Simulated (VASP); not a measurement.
# Mg (P6_3/mmc) in VASP: further runs

The runs below take Mg through relaxation of cell and atoms, with LDA.

Everything below comes from runs of VASP 6.6.1. Logs are shortened: lines on timing, memory, paths and dates and some standing lists are left out, and cuts for length are marked.

## Step 1: The cell of the first run

Symmetry: P6_3/mmc, No. 194, hexagonal system. The conventional cell has a = 3.209 Å, b = 3.209 Å, c = 5.210 Å, α = 90.00°, β = 90.00°, γ = 120.00°. Within 4.2 Å of Mg (site symmetry -6m2) lie 12 Mg at 3.20 to 3.21 Å.

## Step 2: Relaxation of cell and atoms, LDA

File INCAR:

```
SYSTEM = Mg
  PREC = Accurate
  ENCUT = 600
  EDIFF = 1E-7
  ISMEAR = 0
  SIGMA = 0.1
  LREAL = .FALSE.
  LASPH = .TRUE.
  NELM = 120
  ALGO = Normal
  ISIF = 3
  LWAVE = .FALSE.
  LCHARG = .FALSE.
  IBRION = 2
  NSW = 80
  EDIFFG = -0.02
  GGA_COMPAT = .FALSE.
  NELMIN = 4
```

File KPOINTS:

```
Automatic mesh
0
G
  8 8 5
  0 0 0
```

File POSCAR:

```
Mg
1.0
    3.2093000000      0.0000000000      0.0000000000
   -1.6046500000      2.7793353300      0.0000000000
    0.0000000000      0.0000000000      5.2103000000
Mg
2
Direct
    0.3333333333      0.6666666667      0.2500000000
    0.6666666667      0.3333333333      0.7500000000
```

Potentials or basis: VASP PAW LDA potentials, release 64 (Mg_sv).

Command:

```
$ cat potpaw_LDA.64/Mg_sv/POTCAR > POTCAR
$ mpirun -np 1 vasp_std > vasp.out
```

OUTCAR:

```text
SYSTEM = Mg
   PREC = Accurate
   ENCUT = 600
   EDIFF = 1E-7
   ISMEAR = 0
   LREAL = .FALSE.
   LASPH = .TRUE.
   NELM = 120
   ISIF = 3
   IBRION = 2
   NSW = 80
   EDIFFG = -0.02
   NELMIN = 4

 ion  position               nearest neighbor table
   1  0.333  0.667  0.250-
   2  0.667  0.333  0.750-

  LATTYP: Found a hexagonal cell.
 ALAT       =     3.2093000000
 C/A-ratio  =     1.6235004518

  Lattice vectors:

 A1 = (   3.2093000000,   0.0000000000,   0.0000000000)
 A2 = (  -1.6046500000,   2.7793353300,   0.0000000000)
 A3 = (   0.0000000000,   0.0000000000,   5.2103000000)

Analysis of symmetry for initial positions (statically):
=====================================================================
 Subroutine PRICEL returns:
 Original cell was already a primitive cell.

 Routine SETGRP: Setting up the symmetry group for a
 hexagonal supercell.

 Subroutine GETGRP returns: Found 24 space group operations
 (whereof 12 operations were pure point group operations)
 out of a pool of 24 trial point group operations.

The static configuration has the point symmetry D_3d.
 The point group associated with its full space group is D_6h.

Analysis of symmetry for dynamics (positions and initial velocities):
=====================================================================
 Subroutine PRICEL returns:
 Original cell was already a primitive cell.

 Routine SETGRP: Setting up the symmetry group for a
 hexagonal supercell.

 Subroutine GETGRP returns: Found 24 space group operations
 (whereof 12 operations were pure point group operations)
 out of a pool of 24 trial point group operations.

The dynamic configuration has the point symmetry D_3d.
 The point group associated with its full space group is D_6h.

 Subroutine INISYM returns: Found 24 space group operations
 (whereof 12 operations are pure point group operations),
 and found     1 'primitive' translations

----------------------------------------------------------------------------------------

                                     Primitive cell

  volume of cell :      46.4744

  direct lattice vectors                    reciprocal lattice vectors
     3.209300000  0.000000000  0.000000000     0.311594429  0.179899127  0.000000000
    -1.604650000  2.779335330  0.000000000     0.000000000  0.359798254  0.000000000
     0.000000000  0.000000000  5.210300000     0.000000000  0.000000000  0.191927528

  length of vectors
     3.209300000  3.209300001  5.210300000     0.359798255  0.359798254  0.191927528

  position of ions in fractional coordinates (direct lattice)
     0.333333333  0.666666667  0.250000000
     0.666666667  0.333333333  0.750000000

  ion indices of the primitive-cell ions
   primitive index   ion index
                 1           1
                 2           2

----------------------------------------------------------------------------------------

 KPOINTS: Automatic mesh

Automatic generation of k-mesh.
 Grid dimensions read from file:
 generate k-points for:    8    8    5

 Generating k-lattice:

  Cartesian coordinates                     Fractional coordinates (reciprocal lattice)
     0.038949304  0.022487391  0.000000000     0.125000000 -0.000000000  0.000000000
     0.000000000  0.044974782  0.000000000     0.000000000  0.125000000  0.000000000
     0.000000000  0.000000000  0.038385506     0.000000000  0.000000000  0.200000000

  Length of vectors
     0.044974782  0.044974782  0.038385506

  Shift w.r.t. Gamma in fractional coordinates (k-lattice)
     0.000000000  0.000000000  0.000000000

 Subroutine IBZKPT returns following result:
 ===========================================

 Found     30 irreducible k-points:

 Following reciprocal coordinates:
            Coordinates               Weight
  0.000000  0.000000  0.000000      1.000000
  0.125000  0.000000  0.000000      6.000000
  0.250000  0.000000  0.000000      6.000000
  0.375000  0.000000  0.000000      6.000000
  0.500000  0.000000  0.000000      3.000000
  0.125000  0.125000  0.000000      6.000000
[... 16 lines left out ...]
  0.250000  0.000000  0.400000     12.000000
  0.375000  0.000000  0.400000     12.000000
 [... further k-points ...]
   k-points           NKPTS =     30   k-points in BZ     NKDIM =     30   number of bands    NBANDS=     14
   number of dos      NEDOS =    301   number of ions     NIONS =      2
   total plane-waves  NPLWV =  32928
   dimension x,y,z NGX =    28 NGY =   28 NGZ =   42
   dimension x,y,z NGXF=    56 NGYF=   56 NGZF=   84
   ions per type =               2
   NGX,Y,Z   is equivalent  to a cutoff of  14.50, 14.50, 13.40 a.u.
   NGXF,Y,Z  is equivalent  to a cutoff of  29.01, 29.01, 26.80 a.u.
 SYSTEM =  Mg
   PREC   = accura    normal or accurate (medium, high low for compatibility)
   ISTART =      0    job   : 0-new  1-cont  2-samecut
   ICHARG =      2    charge: 1-file 2-atom 10-const
   ISPIN  =      1    spin polarized calculation?
   LNONCOLLINEAR =      F non collinear calculations
   LSORBIT =      F    spin-orbit coupling
   LASPH  =      T    aspherical Exc in radial PAW
   ENCUT  =  600.0 eV  44.10 Ry    6.64 a.u.   6.41  6.41 10.41*2*pi/ulx,y,z
   NELM   =    120;   NELMIN=  4; NELMDL= -5     # of ELM steps
   EDIFF  = 0.1E-06   stopping-criterion for ELM
   LREAL  =      F    real-space projection
   EDIFFG = -.2E-01   stopping-criterion for IOM
   NSW    =     80    number of steps for IOM
   IBRION =      2    ionic relax: 0-MD 1-quasi-New 2-CG
   NFREE  =      1    steps in history (QN), initial steepest desc. (CG)
   ISIF   =      3    stress and relaxation
   ISYM   =      2    0-nonsym 1-usesym 2-fastsym
   POTIM  = 0.5000    time-step for ionic-motion
   TEBEG  =    0.0;   TEEND  =   0.0 temperature during run
   PSTRESS=    0.0 pullay stress
   NELECT =      20.0000    total number of electrons
   NUPDOWN=      -1.0000    fix difference up-down
   EMIN   =  10.00;   EMAX   =-10.00  energy-range for DOS
   EFERMI =   0.00;   METHOD = LEGACY
   ISMEAR =     0;   SIGMA  =   0.10  broadening in eV -4-tet -1-fermi 0-gaus
   EFERMI_NEDOS =   21; number of points for ismear=-14 and -15
   IALGO  =     38    algorithm
   IMIX   =      4    mixing-type and parameters
     AMIX     =   0.40;   BMIX     =  1.00
     AMIX_MAG =   1.60;   BMIX_MAG =  1.00
  volume/ion in A,a.u.               =      23.24       156.81
  Fermi-wavevector in a.u.,A,eV,Ry     =   1.235986  2.335675 20.785090  1.527661
  Thomas-Fermi vector in A             =   2.370613
   LORBIT       =      0    0 simple, 1 ext, 2 COOP (PROOUT), +10 PAW based schemes
   GGA     = CA    functional components
   LHFCALC =     F    Hartree Fock is set to
   AEXX    =    0.0000 exact exchange contribution
   IVDW    =     0    specifies the selected vdW correction
   LEPSILON=     F    determine dielectric tensor
   LRPA    =     F    only Hartree local field effects (RPA)
 conjugate gradient relaxation of ions
 non-spin polarized calculation
 Gauss-broadening in eV      SIGMA  =   0.10
  energy-cutoff  :      600.00
  volume of cell :       46.47
 maximum number of plane-waves:      1578
 NGX is ok and might be reduce to    28
   NGX = 13   NGY = 13   NGZ = 21

--------------------------------------- Ionic step        1  -------------------------------------------

 number of electron      19.9999995 magnetization

 Free energy of the ion-electron system (eV)
  ---------------------------------------------------
  ext. energy  EPLUGINS =         0.00000000
  ---------------------------------------------------
  free energy    TOTEN  =        -3.57103506 eV

  energy without entropy =       -3.56792446  energy(sigma->0) =       -3.56947976

------------------------ aborting loop because EDIFF is reached ----------------------------------------

  FORCE on cell =-STRESS in cart. coord.  units (eV):
  Direction    XX          YY          ZZ          XY          YZ          ZX
  --------------------------------------------------------------------------------------
  -------------------------------------------------------------------------------------
  Total       -0.8463922     -0.8463922     -0.7442165      0.0000000      0.0000000     -0.0000000
  in kB      -29.1788533    -29.1788533    -25.6564111      0.0000000      0.0000000     -0.0000000
  external PRESSURE =     -28.0047059 kB  Pullay stress =       0.0000000 kB
[... 57 lines left out ...]
  energy  without entropy=       -3.5989212782  energy(sigma->0) =       -3.60072229

--------------------------------------- Ionic step        3  -------------------------------------------

 number of electron      19.9999997 magnetization

 Free energy of the ion-electron system (eV)
  ---------------------------------------------------
  ext. energy  EPLUGINS =         0.00000000
  ---------------------------------------------------
  free energy    TOTEN  =        -3.60557416 eV

  energy without entropy =       -3.60185758  energy(sigma->0) =       -3.60371587

 E-fermi :   2.5858     XC(G=0):  -9.2113

 val. band max:        2.5590075799   @ k =   0.2500   0.2500   0.2000
 cond. band min:       2.8503336691   @ k =   0.2500   0.1250   0.0000
 fundamental gap:      0.2913260891
 Fermi energy:         2.5858422667

 k-point     1 :       0.0000    0.0000    0.0000
  band No.  band energies     occupation
      1     -72.5109      2.00000
      2     -72.5064      2.00000
      3     -40.0334      2.00000
      4     -39.9899      2.00000
      5     -39.9898      2.00000
      6     -39.9898      2.00000
      7     -39.9833      2.00000
      8     -39.9833      2.00000
      9      -4.6283      2.00000
     10       0.8067      2.00000
     11       1.3018      2.00000
     12      13.9408      0.00000
     13      13.9408      0.00000
     14      14.1445      0.00000
[... 375 lines left out ...]
 k-point    24 :       0.3750    0.0000    0.4000
  band No.  band energies     occupation
      1     -72.5065      2.00000
      2     -72.5058      2.00000
      3     -40.0239      2.00000
      4     -40.0204      2.00000
      5     -40.0028      2.00000
      6     -39.9980      2.00000
      7     -39.9951      2.00000
      8     -39.9920      2.00000
      9      -0.8672      2.00000
     10       0.2363      2.00000
     11       4.0396      0.00000
     12       5.0970      0.00000
     13       8.8245      0.00000
     14      10.8421      0.00000

 [... further k-points ...]

------------------------ aborting loop because EDIFF is reached ----------------------------------------

  FORCE on cell =-STRESS in cart. coord.  units (eV):
  Direction    XX          YY          ZZ          XY          YZ          ZX
  --------------------------------------------------------------------------------------
  -------------------------------------------------------------------------------------
  Total        0.0023180      0.0023180      0.0058004      0.0000000      0.0000000      0.0000000
  in kB        0.0869308      0.0869308      0.2175330      0.0000000      0.0000000      0.0000000
  external PRESSURE =       0.1304648 kB  Pullay stress =       0.0000000 kB
[... 17 lines left out ...]
  FREE ENERGIE OF THE ION-ELECTRON SYSTEM (eV)
  ---------------------------------------------------
  free  energy   TOTEN  =        -3.6055741564 eV

  energy  without entropy=       -3.6018575783  energy(sigma->0) =       -3.60371587

 reached required accuracy - stopping structural energy minimisation
```

Wall time 23 s (1 thread of Intel Xeon 6975P-C (Granite Rapids), shared host); peak memory 0.15 GiB.

Results:

* Free energy: -3.6056 eV
* Relaxed volume: 21.36 Å³/atom
* Relaxed cell: a = 3.117 Å, b = 3.117 Å, c = 5.078 Å, α = 90.00°, β = 90.00°, γ = 120.00°
* Space group after relaxing (to 0.1 Å): P6_3/mmc (No. 194)
* Energy gained by relaxing: 17.3 meV/atom
* Ionic steps: 3
* Pressure after relaxing: 0.0 GPa
* Band gap on the k mesh: zero (bands 10 and 11 overlap by 2.32 eV)

Step by step:
```csv
step,energy change (eV),largest force (eV/Å),pressure (GPa),volume (Å³)
1,0.0000,0.0000,-2.80,46.47
2,-0.0315,0.0000,-0.90,43.80
3,-0.0345,0.0000,0.01,42.72
```

Final structure:
```
Mg
1.0
     3.11675    0.00000    0.00000
    -1.55837    2.69918    0.00000
     0.00000    0.00000    5.07818
Mg
2
Direct
  0.33333 0.66667 0.25000
  0.66667 0.33333 0.75000
```

Caveat: the cutoff is under 1.25 times the usual one of these potentials, so pressure, stress and relaxed cells hold a basis-set (Pulay) error.

## Step 3: Relaxation of cell and atoms, LDA

Changes to INCAR since step 2:

```diff
@@ -2,3 +2,3 @@
   PREC = Accurate
-  ENCUT = 600
+  ENCUT = 750
   EDIFF = 1E-7
```

KPOINTS is that of step 2.

POSCAR is that of step 2.

Potentials or basis: VASP PAW LDA potentials, release 64 (Mg_sv).

Command:

```
$ cat potpaw_LDA.64/Mg_sv/POTCAR > POTCAR
$ mpirun -np 1 vasp_std > vasp.out
```

OUTCAR:

```text
SYSTEM = Mg
   PREC = Accurate
   ENCUT = 750
   EDIFF = 1E-7
   ISMEAR = 0
   LREAL = .FALSE.
   LASPH = .TRUE.
   NELM = 120
   ISIF = 3
   IBRION = 2
   NSW = 80
   EDIFFG = -0.02
   NELMIN = 4

 ion  position               nearest neighbor table
   1  0.333  0.667  0.250-
   2  0.667  0.333  0.750-

  LATTYP: Found a hexagonal cell.
 ALAT       =     3.2093000000
 C/A-ratio  =     1.6235004518

  Lattice vectors:

 A1 = (   3.2093000000,   0.0000000000,   0.0000000000)
 A2 = (  -1.6046500000,   2.7793353300,   0.0000000000)
 A3 = (   0.0000000000,   0.0000000000,   5.2103000000)

Analysis of symmetry for initial positions (statically):
=====================================================================
 Subroutine PRICEL returns:
 Original cell was already a primitive cell.

 Routine SETGRP: Setting up the symmetry group for a
 hexagonal supercell.

 Subroutine GETGRP returns: Found 24 space group operations
 (whereof 12 operations were pure point group operations)
 out of a pool of 24 trial point group operations.

The static configuration has the point symmetry D_3d.
 The point group associated with its full space group is D_6h.

Analysis of symmetry for dynamics (positions and initial velocities):
=====================================================================
 Subroutine PRICEL returns:
 Original cell was already a primitive cell.

 Routine SETGRP: Setting up the symmetry group for a
 hexagonal supercell.

 Subroutine GETGRP returns: Found 24 space group operations
 (whereof 12 operations were pure point group operations)
 out of a pool of 24 trial point group operations.

The dynamic configuration has the point symmetry D_3d.
 The point group associated with its full space group is D_6h.

 Subroutine INISYM returns: Found 24 space group operations
 (whereof 12 operations are pure point group operations),
 and found     1 'primitive' translations

[... 135 lines left out ...]

 number of electron      19.9999982 magnetization

 Free energy of the ion-electron system (eV)
  ---------------------------------------------------
  ext. energy  EPLUGINS =         0.00000000
  ---------------------------------------------------
  free energy    TOTEN  =        -3.54822555 eV

  energy without entropy =       -3.54520531  energy(sigma->0) =       -3.54671543

------------------------ aborting loop because EDIFF is reached ----------------------------------------

  FORCE on cell =-STRESS in cart. coord.  units (eV):
  Direction    XX          YY          ZZ          XY          YZ          ZX
  --------------------------------------------------------------------------------------
  -------------------------------------------------------------------------------------
  Total       -0.9330744     -0.9330744     -0.8311821     -0.0000000      0.0000000     -0.0000000
  in kB      -32.1671699    -32.1671700    -28.6544965     -0.0000000      0.0000000     -0.0000000
  external PRESSURE =     -30.9962788 kB  Pullay stress =       0.0000000 kB
[... 59 lines left out ...]
--------------------------------------- Ionic step        3  -------------------------------------------

 number of electron      20.0000014 magnetization

 Free energy of the ion-electron system (eV)
  ---------------------------------------------------
  ext. energy  EPLUGINS =         0.00000000
  ---------------------------------------------------
  free energy    TOTEN  =        -3.58596067 eV

  energy without entropy =       -3.58229241  energy(sigma->0) =       -3.58412654

 E-fermi :   2.5720     XC(G=0):  -9.2045

 val. band max:        2.5490362251   @ k =   0.2500   0.2500   0.2000
 cond. band min:       2.8437250356   @ k =   0.2500   0.1250   0.0000
 fundamental gap:      0.2946888105
 Fermi energy:         2.5720022328

 k-point     1 :       0.0000    0.0000    0.0000
  band No.  band energies     occupation
      1     -72.5239      2.00000
      2     -72.5196      2.00000
      3     -40.0418      2.00000
      4     -39.9980      2.00000
      5     -39.9980      2.00000
      6     -39.9978      2.00000
      7     -39.9915      2.00000
      8     -39.9915      2.00000
      9      -4.6402      2.00000
     10       0.8026      2.00000
     11       1.2838      2.00000
     12      13.9174      0.00000
     13      13.9174      0.00000
     14      14.1165      0.00000
[... 377 lines left out ...]
      1     -72.5195      2.00000
      2     -72.5188      2.00000
      3     -40.0321      2.00000
      4     -40.0287      2.00000
      5     -40.0107      2.00000
      6     -40.0059      2.00000
      7     -40.0031      2.00000
      8     -40.0001      2.00000
      9      -0.8802      2.00000
     10       0.2240      2.00000
     11       4.0225      0.00000
     12       5.0805      0.00000
     13       8.8123      0.00000
     14      10.8195      0.00000

 [... further k-points ...]

------------------------ aborting loop because EDIFF is reached ----------------------------------------

  FORCE on cell =-STRESS in cart. coord.  units (eV):
  Direction    XX          YY          ZZ          XY          YZ          ZX
  --------------------------------------------------------------------------------------
  -------------------------------------------------------------------------------------
  Total       -0.0030517     -0.0030517      0.0097226     -0.0000000     -0.0000000     -0.0000000
  in kB       -0.1142556     -0.1142556      0.3640181     -0.0000000     -0.0000000     -0.0000000
  external PRESSURE =       0.0451690 kB  Pullay stress =       0.0000000 kB
[... 17 lines left out ...]
  FREE ENERGIE OF THE ION-ELECTRON SYSTEM (eV)
  ---------------------------------------------------
  free  energy   TOTEN  =        -3.5859606685 eV

  energy  without entropy=       -3.5822924086  energy(sigma->0) =       -3.58412654

 reached required accuracy - stopping structural energy minimisation
```

OSZICAR:

```text
N       E                     dE             d eps       ncg     rms          rms(c)
DAV:   1     0.228289477711E+03    0.22829E+03   -0.16870E+04   954   0.197E+03
DAV:   2     0.228594363201E+02   -0.20543E+03   -0.20299E+03   966   0.546E+02
[... 26 lines left out ...]
DAV:   4    -0.358513829553E+01   -0.27247E-03   -0.35859E-03   912   0.828E-01    0.142E-01
DAV:   5    -0.358596874319E+01   -0.83045E-03   -0.15408E-03  1092   0.413E-01    0.398E-02
DAV:   6    -0.358596180000E+01    0.69432E-05   -0.18113E-05   900   0.732E-02    0.148E-02
DAV:   7    -0.358595948106E+01    0.23189E-05   -0.66065E-06  1092   0.446E-02    0.103E-02
DAV:   8    -0.358596069613E+01   -0.12151E-05   -0.17052E-06  1068   0.179E-02    0.472E-03
DAV:   9    -0.358596066849E+01    0.27638E-07   -0.88604E-08   504   0.624E-03
   3 F= -.35859607E+01 E0= -.35841265E+01  d E =-.377351E-01
```

It took 2.5 min on 1 thread of AMD EPYC, shared host; peak memory 0.14 GiB.

What came out:

| Quantity | Value |
| --- | --- |
| Free energy | -3.5860 eV |
| Relaxed volume | 21.40 Å³/atom |
| Relaxed cell | a = 3.119 Å, b = 3.119 Å, c = 5.080 Å, α = 90.00°, β = 90.00°, γ = 120.00° |
| Space group after relaxing (to 0.1 Å) | P6_3/mmc (No. 194) |
| Energy gained by relaxing | 18.9 meV/atom |
| Ionic steps | 3 |
| Pressure after relaxing | 0.0 GPa |
| Band gap on the k mesh | zero (bands 10 and 11 overlap by 2.33 eV) |

The path:
```tsv
step	energy change (eV)	largest force (eV/Å)	pressure (GPa)	volume (Å³)
1	0.0000	0.0000	-3.10	46.47
2	-0.0361	0.0000	-0.71	43.52
3	-0.0377	0.0000	0.00	42.79
```

Final structure:
```cif
data_structure
_symmetry_space_group_name_H-M 'P 1'
_symmetry_Int_Tables_number 1
_cell_length_a 3.1189
_cell_length_b 3.1189
_cell_length_c 5.0796
_cell_angle_alpha 90.000
_cell_angle_beta 90.000
_cell_angle_gamma 120.000
_cell_volume 42.79
loop_
_atom_site_label
_atom_site_type_symbol
_atom_site_fract_x
_atom_site_fract_y
_atom_site_fract_z
_atom_site_occupancy
Mg1 Mg 0.33333 0.66667 0.25000 1
Mg2 Mg 0.66667 0.33333 0.75000 1
```

The «fundamental gap» in VASP's log is the distance between the sampled levels on either side of the Fermi energy, which even a metal has on a finite mesh.

Checking the settings:

A setting needs another look in one of the VASP runs behind these results (Mg, LDA, 8×8×5 mesh, Mg_sv). ENCUT = 600 eV leaves little margin over the default cutoff (ENMAX) of the Mg_sv potential. An incomplete basis shows most in the stress, where it acts as a false pressure (Pulay stress), and so also in a relaxed cell. The usual choice for stresses is about 1.3 times the largest ENMAX.

So the calculation was run again with this line in the INCAR, and nothing else changed:

```
ENCUT = 650
```

|  | first run | second run |
| --- | --- | --- |
| relaxed volume per atom (Å³) | 21.36 | 21.27 |
| relaxed length of the first cell vector (Å) | 3.117 | 3.112 |
| relaxed length of the third cell vector (Å) | 5.078 | 5.071 |

Here the values hardly move, which could only be known by checking.

Both runs used VASP 6.6.1, the later one in a build with local bug fixes that don't change this comparison. The second took 26 s on one core of an Intel Xeon 6975P-C, on a shared host.
